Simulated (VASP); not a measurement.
# CdTe (I-4m2) in VASP: a series of runs

CdTe is run at these levels: r2SCAN; tasks: dielectric tensor.

Everything below comes from runs of VASP 6.6.1. Logs are shortened: lines on timing, memory, paths and dates and some standing lists are left out, and cuts for length are marked.

**1. The cell of the first run**

It takes space group I-4m2 (No. 119, tetragonal). Conventional cell: a = 4.639 Å, b = 4.639 Å, c = 6.298 Å, α = 90.00°, β = 90.00°, γ = 90.00°. Cd (site symmetry -4m2) has 4 Te at 2.80 Å within 3.7 Å. Within 3.7 Å of Te (site symmetry -4m2) lie 4 Cd at 2.80 Å.

**2. Dielectric tensor, r2SCAN (uniaxial z strain -4.0%)**

INCAR

```
SYSTEM = CdTe
  PREC = Accurate
  ENCUT = 520
  EDIFF = 1E-8
  ISMEAR = 0
  SIGMA = 0.01
  LREAL = .False.
  LASPH = .True.
  NELM = 60
  ALGO = Normal
  ISIF = 2
  LWAVE = .False.
  LCHARG = .False.
  METAGGA = R2SCAN
  LMIXTAU = .True.
  LCALCEPS = .True.
```

KPOINTS

```
Automatic mesh
0
Gamma
  6 6 6
  0 0 0
```

POSCAR

```
CdTe
1.0
    0.0000000000      3.2799551162      3.1487569115
    3.2799551162      0.0000000000      3.1487569115
    3.2799551162      3.2799551162      0.0000000000
Cd Te
1 1
Direct
    0.0000000000      0.0000000000      0.0000000000
    0.2500000000      0.2500000000      0.2500000000
```

Potentials or basis: VASP PAW PBE potentials, release 64 (Cd, Te).

On the command line:

```console
cat potpaw_PBE.64/Cd/POTCAR potpaw_PBE.64/Te/POTCAR > POTCAR
mpirun -np 1 vasp_std > vasp.out
```

OUTCAR:

```text
SYSTEM = CdTe
   PREC = Accurate
   ENCUT = 520
   EDIFF = 1E-8
   ISMEAR = 0
   LREAL = .False.
   LASPH = .True.
   NELM = 60
   ISIF = 2
   METAGGA = R2SCAN

 ion  position               nearest neighbor table
   1  0.000  0.000  0.000-   2 2.80   2 2.80   2 2.80   2 2.80
   2  0.250  0.250  0.250-   1 2.80   1 2.80   1 2.80   1 2.80

  LATTYP: Found a body centered tetragonal cell.
 ALAT       =     4.6385570093
 C/A-ratio  =     1.3576450199

  Lattice vectors:

 A1 = (   0.0000000000,  -3.2799551162,  -3.1487569115)
 A2 = (   0.0000000000,   3.2799551162,  -3.1487569115)
 A3 = (   3.2799551162,   0.0000000000,   3.1487569115)

Analysis of symmetry for initial positions (statically):
=====================================================================
 Subroutine PRICEL returns:
 Original cell was already a primitive cell.

 Routine SETGRP: Setting up the symmetry group for a
 body centered tetragonal supercell.

 Subroutine GETGRP returns: Found  8 space group operations
 (whereof  8 operations were pure point group operations)
 out of a pool of 16 trial point group operations.

The static configuration has the point symmetry D_2d.

Analysis of symmetry for dynamics (positions and initial velocities):
=====================================================================
 Subroutine PRICEL returns:
 Original cell was already a primitive cell.

 Routine SETGRP: Setting up the symmetry group for a
 body centered tetragonal supercell.

 Subroutine GETGRP returns: Found  8 space group operations
 (whereof  8 operations were pure point group operations)
 out of a pool of 16 trial point group operations.

The dynamic configuration has the point symmetry D_2d.

 Subroutine INISYM returns: Found  8 space group operations
 (whereof  8 operations are pure point group operations),
 and found     1 'primitive' translations

----------------------------------------------------------------------------------------

                                     Primitive cell

  volume of cell :      67.7493

  direct lattice vectors                    reciprocal lattice vectors
     0.000000000  3.279955116  3.148756912    -0.152441110  0.152441110  0.158792823
     3.279955116  0.000000000  3.148756912     0.152441110 -0.152441110  0.158792823
     3.279955116  3.279955116  0.000000000     0.152441110  0.152441110 -0.158792823

  length of vectors
[... 140 lines left out ...]
  band No.  band energies     occupation
      1      -9.4076      2.00000
      2      -6.4376      2.00000
      3      -6.4363      2.00000
      4      -6.4272      2.00000
      5      -6.1493      2.00000
      6      -6.1436      2.00000
      7       2.0997      2.00000
      8       2.1003      2.00000
      9       2.2283      2.00000
     10   10000.0000      0.00000
     11   10000.0000      0.00000
     12   10000.0000      0.00000
     13   10000.0000      0.00000
[... 354 lines left out ...]
  band No.  band energies     occupation
      1      -8.9035      2.00000
      2      -6.3068      2.00000
      3      -6.2773      2.00000
      4      -6.2119      2.00000
      5      -6.1256      2.00000
      6      -5.6872      2.00000
      7      -2.0591      2.00000
      8      -0.0578      2.00000
      9       0.5236      2.00000
     10   10000.0000      0.00000
     11   10000.0000      0.00000
     12   10000.0000      0.00000
     13   10000.0000      0.00000

 [... further k-points ...]

------------------------ aborting loop because EDIFF is reached ----------------------------------------

            Ionic dipole moment: p[ion]=(     9.83987     9.83987     9.44627 ) |e| Angst

 Total electronic dipole moment: p[elc]=(     0.02170     0.02170     0.04372 ) |e| Angst

 MACROSCOPIC STATIC DIELECTRIC TENSOR (including local field effects)
 ------------------------------------------------------
           7.314134     0.000000     0.000000
           0.000000     7.314134     0.000000
           0.000000     0.000000     7.117997
 ------------------------------------------------------

 PIEZOELECTRIC TENSOR (including local field effects) (e Angst)
          XX          YY          ZZ          XY          YZ          ZX
  --------------------------------------------------------------------------------
  x     0.00000     0.00000     0.00000     0.00000    -2.37110    -0.00000
  y     0.00000     0.00000     0.00000    -0.00000     0.00000    -2.37110
  z     0.00000     0.00000     0.00000    -2.57652     0.00000     0.00000

 PIEZOELECTRIC TENSOR (including local field effects) (C/m^2)
          XX          YY          ZZ          XY          YZ          ZX
  --------------------------------------------------------------------------------
  x     0.00000     0.00000     0.00000     0.00000    -0.56073    -0.00000
  y     0.00000     0.00000     0.00000    -0.00000     0.00000    -0.56073
  z     0.00000     0.00000     0.00000    -0.60931     0.00000     0.00000

 BORN EFFECTIVE CHARGES (including local field effects) (in |e|, cummulative output)
 ---------------------------------------------------------------------------------
 ion    1
    1     2.21833     0.00000    -0.00000
    2    -0.00000     2.21833    -0.00000
    3     0.00000     0.00000     2.08205
 ion    2
    1    -2.21833    -0.00000     0.00000
    2     0.00000    -2.21833     0.00000
    3     0.00000     0.00000    -2.08205

  FORCE on cell =-STRESS in cart. coord.  units (eV):
  Direction    XX          YY          ZZ          XY          YZ          ZX
  --------------------------------------------------------------------------------------
  -------------------------------------------------------------------------------------
  Total        0.7069094      0.7069094      0.9487036      0.0000000      0.0000000      0.0000000
  in kB       16.7174251     16.7174251     22.4355241      0.0000000      0.0000000      0.0000000
  external PRESSURE =      18.6234581 kB  Pullay stress =       0.0000000 kB

 VOLUME and BASIS-vectors are now :
 -----------------------------------------------------------------------------
  energy-cutoff  :      520.00
  volume of cell :       67.75
      direct lattice vectors                 reciprocal lattice vectors
     0.000000000  3.279955116  3.148756912    -0.152441110  0.152441110  0.158792823
     3.279955116  0.000000000  3.148756912     0.152441110 -0.152441110  0.158792823
     3.279955116  3.279955116  0.000000000     0.152441110  0.152441110 -0.158792823

 POSITION                                       TOTAL-FORCE (eV/Angst)
 -----------------------------------------------------------------------------------
      0.00000      0.00000      0.00000        -0.000000     -0.000000     -0.000000
      1.63998      1.63998      1.57438         0.000000      0.000000      0.000000
 -----------------------------------------------------------------------------------
    total drift:                               -0.000002     -0.000002     -0.000002

  FREE ENERGIE OF THE ION-ELECTRON SYSTEM (eV)
  ---------------------------------------------------
  free  energy   TOTEN  =       -46.6215010387 eV

  energy  without entropy=      -46.6215010387  energy(sigma->0) =      -46.62150104
```

OSZICAR:

```text
N       E                     dE             d eps       ncg     rms          rms(c)
DAV:   1     0.635058176807E+02    0.63506E+02   -0.87411E+03   780   0.124E+03
DAV:   2    -0.467189849139E+02   -0.11022E+03   -0.10580E+03   890   0.287E+02
[... 13 lines left out ...]
DMP:  16    -0.466215009582E+02   -0.39549E-07   -0.31098E-07   884   0.327E-07   0.867E-07
DMP:  17    -0.466215009862E+02   -0.27939E-07   -0.21999E-07   884   0.228E-07   0.620E-07
DMP:  18    -0.466215010062E+02   -0.20064E-07   -0.15814E-07   884   0.162E-07   0.449E-07
DMP:  19    -0.466215010207E+02   -0.14488E-07   -0.11399E-07   884   0.115E-07   0.327E-07
DMP:  20    -0.466215010312E+02   -0.10513E-07   -0.81975E-08   884   0.818E-08   0.237E-07
DMP:  21    -0.466215010387E+02   -0.74426E-08   -0.59093E-08   884   0.586E-08   0.172E-07
   1 F= -.46621501E+02 E0= -.46621501E+02  d E =-.695719E-26
```

stdout:

```text
POSCAR found type information on POSCAR CdTe
 POSCAR found :  2 types and       2 ions
 scaLAPACK will be used
 -----------------------------------------------------------------------------
|                                                                             |
[... 110 lines left out ...]
 p_tot=(  0.986E+01  0.989E+01  0.947E+01 )
dp_tot=(  0.203E-04  0.235E-01  0.213E-04 )  diag[e(oo)]=(    ---    7.26404    ---   )
 p_tot=(  0.986E+01  0.989E+01  0.947E+01 )
dp_tot=(  0.203E-04  0.235E-01  0.210E-04 )  diag[e(oo)]=(    ---    7.28473    ---   )
 p_tot=(  0.986E+01  0.989E+01  0.947E+01 )
dp_tot=(  0.210E-04  0.236E-01  0.208E-04 )  diag[e(oo)]=(    ---    7.29035    ---   )
 p_tot=(  0.986E+01  0.989E+01  0.947E+01 )
dp_tot=(  0.211E-04  0.235E-01  0.208E-04 )  diag
```

It took 32 min on 1 thread of Intel Xeon 6975P-C (Granite Rapids), shared host; peak memory 0.55 GiB.

What came out:

* Band gap on the k mesh: 1.20 eV
* Electronic dielectric tensor (diagonal): 7.31, 7.31, 7.12
* Born charges (mean of the diagonal): Cd +2.17; Te -2.17 e

Electronic dielectric tensor:
```
7.31 0.00 0.00
0.00 7.31 0.00
0.00 0.00 7.12
```

Born effective charge tensors (e):
atom 1, Cd
```
2.22 0.00 0.00
0.00 2.22 0.00
0.00 0.00 2.08
```
atom 2, Te
```
-2.22  0.00  0.00
 0.00 -2.22  0.00
 0.00  0.00 -2.08
```

Dipole moments of the cell (e·Å, modulo the quantum; the electronic one includes what the last applied field induces): ionic 9.840, 9.840, 9.446; electronic 0.022, 0.022, 0.044

Caveat: the cell differs from its parent crystal (uniaxial z strain -4.0%); the PAW data sets were made with another functional, which shifts forces and pressure a little; spin-orbit coupling is left out, which moves the levels of the heavy elements.

**3. Dielectric tensor, r2SCAN (uniaxial z strain -3.0%)**

INCAR

```
SYSTEM = CdTe
PREC = Accurate
ENCUT = 520
EDIFF = 1E-8
ISMEAR = 0
SIGMA = 0.01
LREAL = .False.
LASPH = .True.
NELM = 60
ALGO = Normal
ISIF = 2
LWAVE = .False.
LCHARG = .False.
METAGGA = R2SCAN
LMIXTAU = .True.
LCALCEPS = .True.
```

KPOINTS is that of step 2.

POSCAR

```
CdTe
1.0
    0.0000000000      3.2799551162      3.1815564627
    3.2799551162      0.0000000000      3.1815564627
    3.2799551162      3.2799551162      0.0000000000
Cd Te
1 1
Direct
    0.0000000000      0.0000000000      0.0000000000
    0.2500000000      0.2500000000      0.2500000000
```

Potentials or basis: VASP PAW PBE potentials, release 64 (Cd, Te).

On the command line:

```console
cat potpaw_PBE.64/Cd/POTCAR potpaw_PBE.64/Te/POTCAR > POTCAR
mpirun -np 1 vasp_std > vasp.out
```

OUTCAR:

```text
SYSTEM = CdTe
   PREC = Accurate
   ENCUT = 520
   EDIFF = 1E-8
   ISMEAR = 0
   LREAL = .False.
   LASPH = .True.
   NELM = 60
   ISIF = 2
   METAGGA = R2SCAN

 ion  position               nearest neighbor table
   1  0.000  0.000  0.000-   2 2.81   2 2.81   2 2.81   2 2.81
   2  0.250  0.250  0.250-   1 2.81   1 2.81   1 2.81   1 2.81

  LATTYP: Found a body centered tetragonal cell.
 ALAT       =     4.6385570093
 C/A-ratio  =     1.3717871555

  Lattice vectors:

 A1 = (   0.0000000000,  -3.2799551162,  -3.1815564627)
 A2 = (   0.0000000000,   3.2799551162,  -3.1815564627)
 A3 = (   3.2799551162,   0.0000000000,   3.1815564627)

Analysis of symmetry for initial positions (statically):
=====================================================================
 Subroutine PRICEL returns:
 Original cell was already a primitive cell.

 Routine SETGRP: Setting up the symmetry group for a
 body centered tetragonal supercell.

 Subroutine GETGRP returns: Found  8 space group operations
 (whereof  8 operations were pure point group operations)
 out of a pool of 16 trial point group operations.

The static configuration has the point symmetry D_2d.

Analysis of symmetry for dynamics (positions and initial velocities):
=====================================================================
 Subroutine PRICEL returns:
 Original cell was already a primitive cell.

 Routine SETGRP: Setting up the symmetry group for a
 body centered tetragonal supercell.

 Subroutine GETGRP returns: Found  8 space group operations
 (whereof  8 operations were pure point group operations)
 out of a pool of 16 trial point group operations.

The dynamic configuration has the point symmetry D_2d.

[... 531 lines left out ...]
      7      -2.0944      2.00000
      8      -0.1182      2.00000
      9       0.4428      2.00000
     10   10000.0000      0.00000
     11   10000.0000      0.00000
     12   10000.0000      0.00000
     13   10000.0000      0.00000

 [... further k-points ...]

------------------------ aborting loop because EDIFF is reached ----------------------------------------

            Ionic dipole moment: p[ion]=(     9.83987     9.83987     9.54467 ) |e| Angst

 Total electronic dipole moment: p[elc]=(     0.02229     0.02229     0.04491 ) |e| Angst

 MACROSCOPIC STATIC DIELECTRIC TENSOR (including local field effects)
 ------------------------------------------------------
           7.306249     0.000000     0.000000
           0.000000     7.306249     0.000000
          -0.000000    -0.000000     7.162487
 ------------------------------------------------------

 PIEZOELECTRIC TENSOR (including local field effects) (e Angst)
          XX          YY          ZZ          XY          YZ          ZX
  --------------------------------------------------------------------------------
  x     0.00000     0.00000     0.00000     0.00000    -2.43029     0.00000
  y     0.00000     0.00000     0.00000    -0.00000     0.00000    -2.43029
  z     0.00000     0.00000     0.00000    -2.59086     0.00000     0.00000

 PIEZOELECTRIC TENSOR (including local field effects) (C/m^2)
          XX          YY          ZZ          XY          YZ          ZX
  --------------------------------------------------------------------------------
  x     0.00000     0.00000     0.00000     0.00000    -0.56881     0.00000
  y     0.00000     0.00000     0.00000    -0.00000     0.00000    -0.56881
  z     0.00000     0.00000     0.00000    -0.60639     0.00000     0.00000

 BORN EFFECTIVE CHARGES (including local field effects) (in |e|, cummulative output)
 ---------------------------------------------------------------------------------
 ion    1
    1     2.22369    -0.00000     0.00000
    2     0.00000     2.22369     0.00000
    3     0.00000     0.00000     2.12171
 ion    2
    1    -2.22369     0.00000     0.00000
    2     0.00000    -2.22369     0.00000
    3     0.00000     0.00000    -2.12171

  FORCE on cell =-STRESS in cart. coord.  units (eV):
  Direction    XX          YY          ZZ          XY          YZ          ZX
  --------------------------------------------------------------------------------------
  -------------------------------------------------------------------------------------
  Total        0.5263244      0.5263244      0.7189228      0.0000000      0.0000000      0.0000000
  in kB       12.3185244     12.3185244     16.8262529      0.0000000      0.0000000      0.0000000
  external PRESSURE =      13.8211005 kB  Pullay stress =       0.0000000 kB

 VOLUME and BASIS-vectors are now :
 -----------------------------------------------------------------------------
  energy-cutoff  :      520.00
  volume of cell :       68.46
      direct lattice vectors                 reciprocal lattice vectors
     0.000000000  3.279955116  3.181556463    -0.152441110  0.152441110  0.157155784
     3.279955116  0.000000000  3.181556463     0.152441110 -0.152441110  0.157155784
     3.279955116  3.279955116  0.000000000     0.152441110  0.152441110 -0.157155784

 POSITION                                       TOTAL-FORCE (eV/Angst)
 -----------------------------------------------------------------------------------
      0.00000      0.00000      0.00000        -0.000000     -0.000000      0.000000
      1.63998      1.63998      1.59078         0.000000      0.000000      0.000000
 -----------------------------------------------------------------------------------
    total drift:                               -0.000001     -0.000001     -0.000001

  FREE ENERGIE OF THE ION-ELECTRON SYSTEM (eV)
  ---------------------------------------------------
  free  energy   TOTEN  =       -46.6301820749 eV

  energy  without entropy=      -46.6301820749  energy(sigma->0) =      -46.63018207
```

OSZICAR:

```text
N       E                     dE             d eps       ncg     rms          rms(c)
DAV:   1     0.618863635438E+02    0.61886E+02   -0.85803E+03   780   0.123E+03
DAV:   2    -0.467698027907E+02   -0.10866E+03   -0.10434E+03   875   0.283E+02
[... 13 lines left out ...]
DMP:  16    -0.466301819903E+02   -0.41565E-07   -0.32532E-07   884   0.341E-07   0.908E-07
DMP:  17    -0.466301820197E+02   -0.29356E-07   -0.23073E-07   884   0.239E-07   0.651E-07
DMP:  18    -0.466301820407E+02   -0.20980E-07   -0.16628E-07   884   0.170E-07   0.472E-07
DMP:  19    -0.466301820557E+02   -0.15092E-07   -0.12013E-07   884   0.121E-07   0.345E-07
DMP:  20    -0.466301820669E+02   -0.11163E-07   -0.86591E-08   884   0.864E-08   0.250E-07
DMP:  21    -0.466301820749E+02   -0.79460E-08   -0.62571E-08   884   0.621E-08   0.182E-07
   1 F= -.46630182E+02 E0= -.46630182E+02  d E =-.544654E-26
```

stdout:

```text
POSCAR found type information on POSCAR CdTe
 POSCAR found :  2 types and       2 ions
 scaLAPACK will be used
 -----------------------------------------------------------------------------
|                                                                             |
[... 110 lines left out ...]
 p_tot=(  0.986E+01  0.989E+01  0.957E+01 )
dp_tot=(  0.204E-04  0.236E-01  0.214E-04 )  diag[e(oo)]=(    ---    7.23717    ---   )
 p_tot=(  0.986E+01  0.989E+01  0.957E+01 )
dp_tot=(  0.204E-04  0.237E-01  0.210E-04 )  diag[e(oo)]=(    ---    7.26301    ---   )
 p_tot=(  0.986E+01  0.989E+01  0.957E+01 )
dp_tot=(  0.209E-04  0.237E-01  0.209E-04 )  diag[e(oo)]=(    ---    7.27254    ---   )
 p_tot=(  0.986E+01  0.989E+01  0.957E+01 )
dp_tot=(  0.211E-04  0.237E-01  0.209E-04 )  diag
```

Wall time 48 min (1 thread of Intel Xeon Platinum 8488C (Sapphire Rapids), shared host); peak memory 0.56 GiB.

What came out:

```
Band gap on the k mesh                  : 1.19 eV
Electronic dielectric tensor (diagonal) : 7.31, 7.31, 7.16
Born charges (mean of the diagonal)     : Cd +2.19; Te -2.19 e
```

Levels at points of the mesh, in eV from the valence-band top:
```tsv
k point	band 7	band 8	band 9	band 10	band 11	band 12
(0.00, 0.00, 0.00)	-0.10	-0.10	0.00	1.19	4.97	4.98
(0.50, 0.00, 0.00)	-4.53	-0.92	-0.77	2.15	5.43	5.63
(0.50, 0.50, 0.00)	-4.29	-2.04	-2.04	2.75	2.76	9.52
(0.50, 0.00, 0.50)	-4.44	-1.93	-1.88	2.87	3.00	9.28
```

Electronic dielectric tensor:
```
7.31 0.00 0.00
0.00 7.31 0.00
0.00 0.00 7.16
```

Born effective charge tensors (e):
atom 1, Cd
```
2.22 0.00 0.00
0.00 2.22 0.00
0.00 0.00 2.12
```
atom 2, Te
```
-2.22  0.00  0.00
 0.00 -2.22  0.00
 0.00  0.00 -2.12
```

Dipole moments of the cell (e·Å, modulo the quantum; the electronic one includes what the last applied field induces): ionic 9.840, 9.840, 9.545; electronic 0.022, 0.022, 0.045

Caveat: the cell differs from its parent crystal (uniaxial z strain -3.0%); the PAW data sets were made with another functional, which shifts forces and pressure a little; spin-orbit coupling is left out, which moves the levels of the heavy elements.

Follow-up:

There is a warning in the output of the VASP runs behind these results:

```
One or more components of EFIELD_PEAD are too large for comfort. In
all probability, you are too near to the onset of Zener tunneling.
Possible SOLUTIONS:
) Choose a smaller electric field.
) Use a less dense grid of k-points.
```

The finite field is too strong for this gap and k mesh. Near the onset of Zener tunnelling the polarised state is no longer stable, and the response needn't be linear. A weaker field also needs a tight EDIFF, as the signal shrinks with it.

The runs in the next table were repeated with the change shown and all else as before. The warning no longer appears.

| run | change | quantity | first run | second run |
| --- | --- | --- | --- | --- |
| CdTe, r2SCAN, 6×6×6 mesh, input cell of 33.87 Å³ per atom | EFIELD_PEAD default → 0.002 0.002 0.002 | largest Born charge in size, mean of the diagonal (e) | 2.17 | 2.20 |
| CdTe, r2SCAN, 6×6×6 mesh, input cell of 34.23 Å³ per atom | EFIELD_PEAD default → 0.002 0.002 0.002 | largest Born charge in size, mean of the diagonal (e) | 2.19 | 2.22 |

The weaker fields' signals are nearer the noise of the electronic convergence, so the differences are a guide to the uncertainty rather than corrections.

All runs used VASP 6.6.1, the later ones in a build with local bug fixes that don't change this comparison. The second runs took 16 min to 31 min each on one core of an Intel Xeon, on a shared host.
